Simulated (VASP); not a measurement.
# PbS (Fm-3m) in VASP: G0W0 quasiparticle levels with PBE

Aim: the G0W0 quasiparticle levels of PbS with PBE.

Everything below comes from runs of VASP 6.6.1. Logs are shortened: lines on timing, memory, paths and dates and some standing lists are left out, and cuts for length are marked.

## (1) The cell of the first run

It takes space group Fm-3m (No. 225, cubic). The conventional cell has a = 5.941 Å, b = 5.941 Å, c = 5.941 Å, α = 90.00°, β = 90.00°, γ = 90.00°. Pb (site symmetry m-3m) has 6 S at 2.97 Å within 3.9 Å. S (site symmetry m-3m) has 6 Pb at 2.97 Å within 3.9 Å.

## (2) G0W0 quasiparticle levels, PBE

File POSCAR:

```
PbS
1.0
    0.0000000000      2.9705683225      2.9705683225
    2.9705683225      0.0000000000      2.9705683225
    2.9705683225      2.9705683225      0.0000000000
Pb S
1 1
Direct
    0.0000000000      0.0000000000      0.0000000000
    0.5000000000      0.5000000000      0.5000000000
```

File INCAR.step1:

```
SYSTEM = PbS
PREC = Accurate ; ENCUT = 500
EDIFF = 1E-8 ; ISMEAR = 0
SIGMA = 0.01 ; LREAL = .FALSE.
LASPH = .TRUE. ; NELM = 60
ALGO = Normal ; LWAVE = .TRUE.
LCHARG = .FALSE. ; GGA = PE
```

File INCAR.step2:

```
SYSTEM = PbS
PREC = Accurate ; ENCUT = 500
EDIFF = 1E-8 ; ISMEAR = 0
SIGMA = 0.01 ; LREAL = .FALSE.
LASPH = .TRUE. ; NELM = 1
ALGO = Exact ; LWAVE = .TRUE.
LCHARG = .FALSE. ; GGA = PE
NBANDS = 101 ; LOPTICS = .TRUE.
ISTART = 1
```

File INCAR.step3:

```
SYSTEM = PbS
PREC = Accurate ; ENCUT = 500
EDIFF = 1E-8 ; ISMEAR = 0
SIGMA = 0.01 ; LREAL = .FALSE.
LASPH = .TRUE. ; ALGO = EVGW0
LWAVE = .FALSE. ; LCHARG = .FALSE.
GGA = PE ; NELMGW = 1
NBANDS = 101 ; ENCUTGW = 60.0
NOMEGA = 48 ; PRECFOCK = Fast
ISTART = 1 ; NBANDSGW = 19
```

File KPOINTS:

```
regular mesh
0
G
  4 4 4
  0 0 0
```

Potentials or basis: VASP PAW PBE potentials, release 64 (Pb_d_GW, S_GW).

The run is started by

```
$ cat potpaw_PBE.64/Pb_d_GW/POTCAR potpaw_PBE.64/S_GW/POTCAR > POTCAR
$ cp INCAR.step1 INCAR
$ mpirun -np 1 vasp_std > vasp.out
$ cp INCAR.step2 INCAR
$ mpirun -np 1 vasp_std > vasp.out
$ cp INCAR.step3 INCAR
$ mpirun -np 1 vasp_std > vasp.out
```

OUTCAR:

```text
SYSTEM = PbS
   PREC = Accurate
   ENCUT = 500
   EDIFF = 1E-8
   ISMEAR = 0
   LREAL = .FALSE.
   LASPH = .TRUE.
   GGA = PE
   NELMGW = 1
   ENCUTGW = 60.0
   PRECFOCK = Fast
   ISTART = 1

 ion  position               nearest neighbor table
   1  0.000  0.000  0.000-
   2  0.500  0.500  0.500-

  LATTYP: Found a face centered cubic cell.
 ALAT       =     5.9411366450

  Lattice vectors:

 A1 = (   0.0000000000,   2.9705683225,   2.9705683225)
 A2 = (   2.9705683225,   0.0000000000,   2.9705683225)
 A3 = (   2.9705683225,   2.9705683225,   0.0000000000)

Analysis of symmetry for initial positions (statically):
=====================================================================
 Subroutine PRICEL returns:
 Original cell was already a primitive cell.

 Routine SETGRP: Setting up the symmetry group for a
 face centered cubic supercell.

 Subroutine GETGRP returns: Found 48 space group operations
 (whereof 48 operations were pure point group operations)
 out of a pool of 48 trial point group operations.

The static configuration has the point symmetry O_h .

Analysis of symmetry for dynamics (positions and initial velocities):
=====================================================================
 Subroutine PRICEL returns:
 Original cell was already a primitive cell.

 Routine SETGRP: Setting up the symmetry group for a
 face centered cubic supercell.

 Subroutine GETGRP returns: Found 48 space group operations
 (whereof 48 operations were pure point group operations)
 out of a pool of 48 trial point group operations.

The dynamic configuration has the point symmetry O_h .

 Subroutine INISYM returns: Found 48 space group operations
 (whereof 48 operations are pure point group operations),
 and found     1 'primitive' translations

----------------------------------------------------------------------------------------

                                     Primitive cell

  volume of cell :      52.4262

  direct lattice vectors                    reciprocal lattice vectors
     0.000000000  2.970568323  2.970568323    -0.168317960  0.168317960  0.168317960
     2.970568323  0.000000000  2.970568323     0.168317960 -0.168317960  0.168317960
     2.970568323  2.970568323  0.000000000     0.168317960  0.168317960 -0.168317960

  length of vectors
     4.201018010  4.201018010  4.201018010     0.291535258  0.291535258  0.291535258
[... 40 lines left out ...]
  0.500000  0.000000  0.000000      4.000000
  0.250000  0.250000  0.000000      6.000000
  0.500000  0.250000  0.000000     24.000000
 -0.250000  0.250000  0.000000     12.000000
  0.500000  0.500000  0.000000      3.000000
 -0.250000  0.500000  0.250000      6.000000
   k-points           NKPTS =      8   k-points in BZ     NKDIM =     64   number of bands    NBANDS=    101
   number of dos      NEDOS =    301   number of ions     NIONS =      2
   total plane-waves  NPLWV =  32768
   dimension x,y,z NGX =    32 NGY =   32 NGZ =   32
   dimension x,y,z NGXF=    64 NGYF=   64 NGZF=   64
   ions per type =               1   1
   NGX,Y,Z   is equivalent  to a cutoff of  12.66, 12.66, 12.66 a.u.
   NGXF,Y,Z  is equivalent  to a cutoff of  25.33, 25.33, 25.33 a.u.
 SYSTEM =  PbS
   PREC   = accura    normal or accurate (medium, high low for compatibility)
   ISTART =      1    job   : 0-new  1-cont  2-samecut
   ICHARG =      0    charge: 1-file 2-atom 10-const
   ISPIN  =      1    spin polarized calculation?
   LNONCOLLINEAR =      F non collinear calculations
   LSORBIT =      F    spin-orbit coupling
   LASPH  =      T    aspherical Exc in radial PAW
   ENCUT  =  500.0 eV  36.75 Ry    6.06 a.u.   7.66  7.66  7.66*2*pi/ulx,y,z
   NELM   =     60;   NELMIN=  2; NELMDL=  0     # of ELM steps
   EDIFF  = 0.1E-07   stopping-criterion for ELM
   LREAL  =      F    real-space projection
   EDIFFG = 0.1E-06   stopping-criterion for IOM
   NSW    =      0    number of steps for IOM
   IBRION =     -1    ionic relax: 0-MD 1-quasi-New 2-CG
   NFREE  =      0    steps in history (QN), initial steepest desc. (CG)
   ISIF   =      0    stress and relaxation
   ISYM   =      3    0-nonsym 1-usesym 2-fastsym
   POTIM  = 0.5000    time-step for ionic-motion
   TEBEG  =    0.0;   TEEND  =   0.0 temperature during run
   PSTRESS=    0.0 pullay stress
   NELECT =      22.0000    total number of electrons
   NUPDOWN=      -1.0000    fix difference up-down
   EMIN   =  10.00;   EMAX   =-10.00  energy-range for DOS
   EFERMI =   0.00;   METHOD = LEGACY
   ISMEAR =     0;   SIGMA  =   0.01  broadening in eV -4-tet -1-fermi 0-gaus
   EFERMI_NEDOS =   21; number of points for ismear=-14 and -15
   IALGO  =     38    algorithm
   IMIX   =      4    mixing-type and parameters
     AMIX     =   0.40;   BMIX     =  1.00
     AMIX_MAG =   1.60;   BMIX_MAG =  1.00
  volume/ion in A,a.u.               =      26.21       176.89
  Fermi-wavevector in a.u.,A,eV,Ry     =   1.225649  2.316141 20.438888  1.502216
  Thomas-Fermi vector in A             =   2.360679
   LORBIT       =      0    0 simple, 1 ext, 2 COOP (PROOUT), +10 PAW based schemes
   GGA     = PE    functional components
   LHFCALC =     T    Hartree Fock is set to
   PRECFOCK=fast      Normal, Fast or Accurate (Low or Medium for compatibility)
   ENCUT4O =  -1.0   cutoff for four orbital integrals eV
   NKREDX  =     1    reduce k-point grid by
   NKREDY  =     1    reduce k-point grid by
   NKREDZ  =     1    reduce k-point grid by
   AEXX    =    1.0000 exact exchange contribution
   HFSCREEN=    0.0000 screening length (either q_TF or 0.3 A-1)
   HFSCREENC=   0.0000 screening length for correlation (either q_TF or 0.3 A-1)
   ENCUTFOCK=  -1.0 apply spherical cutoff to Coloumb kernel
   IVDW    =     0    specifies the selected vdW correction
   LEPSILON=     F    determine dielectric tensor
   LRPA    =     F    only Hartree local field effects (RPA)
   LRPAFORCE           =     F    calculate RPA forces
   ENCUTGW             =  60.0    cutoff for response function in eV
   ENCUTGWSOFT         =  48.0    soft cutoff for Coulomb kernel in GW response function in eV
   ENCUTLF             =  -1.0    cutoff for local field effects
   NELMGW              =     1    number of iterations in solving QP/BSE equation
   NELMHF              =     1    number of iterations in the inner HF iteration
   NKREDLFX            =     1    NKREDLFY  =   1   NKREDLFZ  =   1
 non-spin polarized calculation
 Gauss-broadening in eV      SIGMA  =   0.01
  energy-cutoff  :      500.00
  volume of cell :       52.43
 maximum number of plane-waves:      1363
 NGX is ok and might be reduce to    32
  NGX = 18; NGY = 18; NGZ = 18
   NGX = 15   NGY = 15   NGZ = 15
 maximum number of plane-waves:        64
 NGX is ok and might be reduce to    14

 QP shifts <psi_nk| G(iteration)W_0 |psi_nk>: iteration 1
 for sc-GW calculations column KS-energies equals QP-energies in previous step
 and V_xc(KS)=  KS-energies - (<T + V_ion + V_H > + <T+V_H+V_ion>^1  + <V_x>^1)

 k-point   1 :       0.0000    0.0000    0.0000
  band No.  KS-energies  QP-energies   sigma(KS)   V_xc(KS)     V^pw_x(r,r')   Z            occupation Imag(sigma)

      1    -135.7149    -163.4307     -29.6215       5.4436     -36.1688       0.7904       2.0000       1.1667
      2     -13.0468     -21.7729     -20.6602      -9.8453     -25.2245       0.8068       2.0000       1.0716
      3     -13.0468     -21.7729     -20.6602      -9.8453     -25.2245       0.8068       2.0000       1.0716
      4     -13.0468     -21.7729     -20.6602      -9.8453     -25.2245       0.8068       2.0000       1.0716
      5     -13.0302     -21.7676     -20.7149      -9.8851     -25.3350       0.8068       2.0000       1.0949
      6     -13.0302     -21.7676     -20.7149      -9.8851     -25.3350       0.8068       2.0000       1.0949
[... 159 lines left out ...]
      5     -13.0299     -21.7699     -20.6908      -9.8623     -25.2777       0.8071       2.0000       1.0839
      6     -12.9864     -21.7572     -20.7391      -9.8604     -25.3009       0.8062       2.0000       1.0640
[... 11 lines left out ...]
     18      15.8173      17.1472      -9.0549     -10.6417      -4.2017       0.8380       0.0000      -1.2094
     19      16.4621      17.6051      -9.7959     -11.1466      -5.0193       0.8462       0.0000      -1.2054
```

OUTCAR.step1:

```text
SYSTEM = PbS
   PREC = Accurate
   ENCUT = 500
   EDIFF = 1E-8
   ISMEAR = 0
   LREAL = .FALSE.
   LASPH = .TRUE.
[... 346 lines left out ...]
      0.00000      0.00000      0.00000        -0.000000     -0.000000     -0.000000
      2.97057      2.97057      2.97057         0.000000      0.000000      0.000000
 -----------------------------------------------------------------------------------
    total drift:                                0.000000     -0.000000     -0.000000

  FREE ENERGIE OF THE ION-ELECTRON SYSTEM (eV)
  ---------------------------------------------------
  free  energy   TOTEN  =        -8.7400226796 eV

  energy  without entropy=       -8.7400226796  energy(sigma->0) =       -8.74002268
```

OUTCAR.step2:

```text
SYSTEM = PbS
   PREC = Accurate
   ENCUT = 500
   EDIFF = 1E-8
[... 746 lines left out ...]
  --------------------------------------------------------------------------------------------------------------
     0.00000   -60.45096   -60.45096   -60.45096    -0.00000    -0.00000    -0.00000
     2.57502     0.81730     0.81730     0.81730    -0.00000    -0.00000     0.00000
     5.15005    -3.99326    -3.99326    -3.99326     0.00000     0.00000     0.00000
     7.72507    -0.61724    -0.61724    -0.61724     0.00000     0.00000     0.00000
    10.30009    -1.63197    -1.63197    -1.63197    -0.00000    -0.00000     0.00000
    12.87511    -1.14323    -1.14323    -1.14323    -0.00000     0.00000     0.00000
[... 92 lines left out ...]
   252.35224     0.98927     0.98927     0.98927    -0.00000     0.00000     0.00000
   254.92726     0.98949     0.98949     0.98949    -0.00000     0.00000     0.00000
```

Wall time 4.4 min (1 thread of Intel Xeon Platinum 8488C (Sapphire Rapids), shared host); peak memory 0.58 GiB.

Results:

* Quasiparticle gap: 1.14 eV
* Least direct quasiparticle gap: 1.14 eV
* Band gap of the starting levels on the mesh: 0.38 eV
* Least direct gap of the starting levels on the mesh: 0.38 eV

Caveat: the k points lie up to 0.46 Å⁻¹ apart; screening cutoff and mesh are small and nothing is extrapolated, so the quasiparticle values aren't converged; spin-orbit coupling is left out, which moves the levels of the heavy elements.

Refining the calculation:

The output of the VASP run above holds a warning:

```
Automatic setting of frequency mesh for GW failed. Frequency mesh
properly not suitable for determining QP energies. Consider
increasing number of kpoints.
```

The frequency grid, with NOMEGA = 48 and OMEGAMAX left to VASP, is too coarse for a Kohn–Sham gap of 0.38 eV. The warning speaks of k-points, but it appears when OMEGAMAX/NOMEGA is more than about half the Kohn–Sham gap, and a denser frequency grid ends it on the same k mesh.

The run was repeated with these lines in the INCAR, and nothing else changed:

```
NOMEGA = 176
OMEGAMAX = 30
```

The warning no longer appears. A third run, with NOMEGA = 272, tests whether that is enough.

|  | first run | second run | third run |
| --- | --- | --- | --- |
| quasiparticle gap (eV) | 1.14 | 0.46 | 0.45 |

The coarse grid made the gap 0.68 eV wider than the second run's. Refining further moves it by only 0.01 eV, so about 0.45 eV is the value to keep from these settings. The k mesh, the bands and the response cutoff are unchanged, so this says nothing about their convergence.

All runs used VASP 6.6.1, the later ones in a build with local bug fixes that don't change this comparison. The second took 179 s on one core of an Intel Xeon 6975P-C, on a shared host.
